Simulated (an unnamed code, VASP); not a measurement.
B3As in VASP and in the unnamed code

File INCAR:

```
SYSTEM = B3As
ALGO = Normal
EDIFF = 1E-6
EDIFFG = -0.04
ENCUT = 600
GGA = PE
IBRION = 2
ISIF = 3
ISMEAR = 0
LASPH = .TRUE.
LCHARG = .FALSE.
LREAL = .FALSE.
LWAVE = .FALSE.
NELM = 60
NSW = 90
PREC = Accurate
SIGMA = 0.1
```

Contents of KPOINTS:

```
k-points
0
G
  6 6 6
  0 0 0
```

POSCAR

```
B3As
1.0
    0.0000000000      3.0142193300      3.0142193300
    3.0142193300      0.0000000000      3.0142193300
    3.0142193300      3.0142193300      0.0000000000
B As
3 1
Direct
    0.2500000000      0.2500000000      0.2500000000
    0.7500000000      0.7500000000      0.7500000000
    0.5000000000      0.5000000000      0.5000000000
    0.0000000000      0.0000000000      0.0000000000
```

Input for the unnamed code:

```yaml
crystal:
  lattice:
    - [0.0, 3.01421933, 3.01421933]
    - [3.01421933, 0.0, 3.01421933]
    - [3.01421933, 3.01421933, 0.0]
  atoms:
    - { symbol: B, position: [0.25, 0.25, 0.25] }
    - { symbol: B, position: [0.75, 0.75, 0.75] }
    - { symbol: B, position: [0.5, 0.5, 0.5] }
    - { symbol: As, position: [0.0, 0.0, 0.0] }
basis:
  ecutwfc: 420
kpoints:
  mp_grid: { grid: [6, 6, 6] }
hamiltonian:
  xc: pbe
scf:
  occupations: { method: gaussian, width: 0.1 }
  lower_state_search: "off"
output:
  forces: true
  stress: true
  eigenvalues: true
relax:
  adjacent_minimum: "off"
  f_tol: 0.04
  max_steps: 70
  cell: { stress_tol: 0.4 }
```

Alike in both runs: task relaxation of cell and atoms; functional PBE; k mesh 6 × 6 × 6; occupations gaussian, width 0.1 eV; no spin polarisation.

```csv
,VASP,unnamed code
version,VASP 6.6.1,unnamed code
potentials or method,"VASP PAW PBE potentials, release 64 (B, As), cutoff 600 eV","scalar-relativistic, plane waves, PAW"
valence electrons in the cell,14,24
```

|  | VASP | unnamed code | unnamed code less VASP |
| --- | --- | --- | --- |
| gap on the k mesh at the Fermi level, each at its own relaxed structure (eV) | none | none | - |
| relaxed volume (Å³/atom) | 9.72 | 9.65 | -0.062 |
| relaxed cell length with the largest relative difference (Å) | 3.802 | 3.794 | -0.0081 |

A gap of «none» marks a metal or a gap that the smearing closes. VASP's potentials hold 14 valence electrons a cell and the unnamed code's 24, so a difference there can come from the potentials and not from the codes.

Noted on VASP's run: the volume moved by over 15 %; too few bands were computed for a metal, which may touch its energy and stress.

Time and hardware:

|  | VASP | unnamed code |
| --- | --- | --- |
| wall time | not given | 16 s |
| run on | 1 core | 1 thread |
| processor | Intel Xeon 8259CL | Intel Xeon at 2.5 GHz (Skylake/Cascade Lake) |
| launch command | `mpirun -np 1 vasp_std > vasp.out` | `dft run input.yaml --threads 1 --pin off --max-ram 2560MiB --backend cpu --events-out ev --progress --plain --runs-dir out` |

Each run was timed once on a shared host, so it is rough. The unnamed code's time covers its whole relaxation, of 6 steps. The unnamed code was a development build.

Checking the settings:

There is a warning in the output of the VASP run above:

```
Your highest band is occupied at some k-points! Unless you are
performing a calculation for an insulator or semiconductor, without
unoccupied bands, you have included TOO FEW BANDS!! Please increase
the parameter NBANDS in file INCAR to ensure that the highest band
is unoccupied at all k-points. It is always recommended to include
a few unoccupied bands to accelerate the convergence of
molecular-dynamics runs (even for insulators or semiconductors),
since the presence of unoccupied bands improves wavefunction
prediction and helps to suppress 'band-crossings'.
```

With 11 bands the highest one wasn't always empty. A run without an empty band can't tell whether further states should be occupied, and if they should, its results are off.

So the calculation was run again with this line in the INCAR, and nothing else changed:

```
NBANDS = 17
```

The warning no longer appears.

|  | first run | second run |
| --- | --- | --- |
| relaxed volume per atom (Å³) | 9.72 | 9.71 |
| relaxed length of the first cell vector (Å) | 3.802 | 3.802 |

Here the values hardly move, which could only be known by checking.

Both runs used VASP 6.6.1, the later one in a build with local bug fixes.
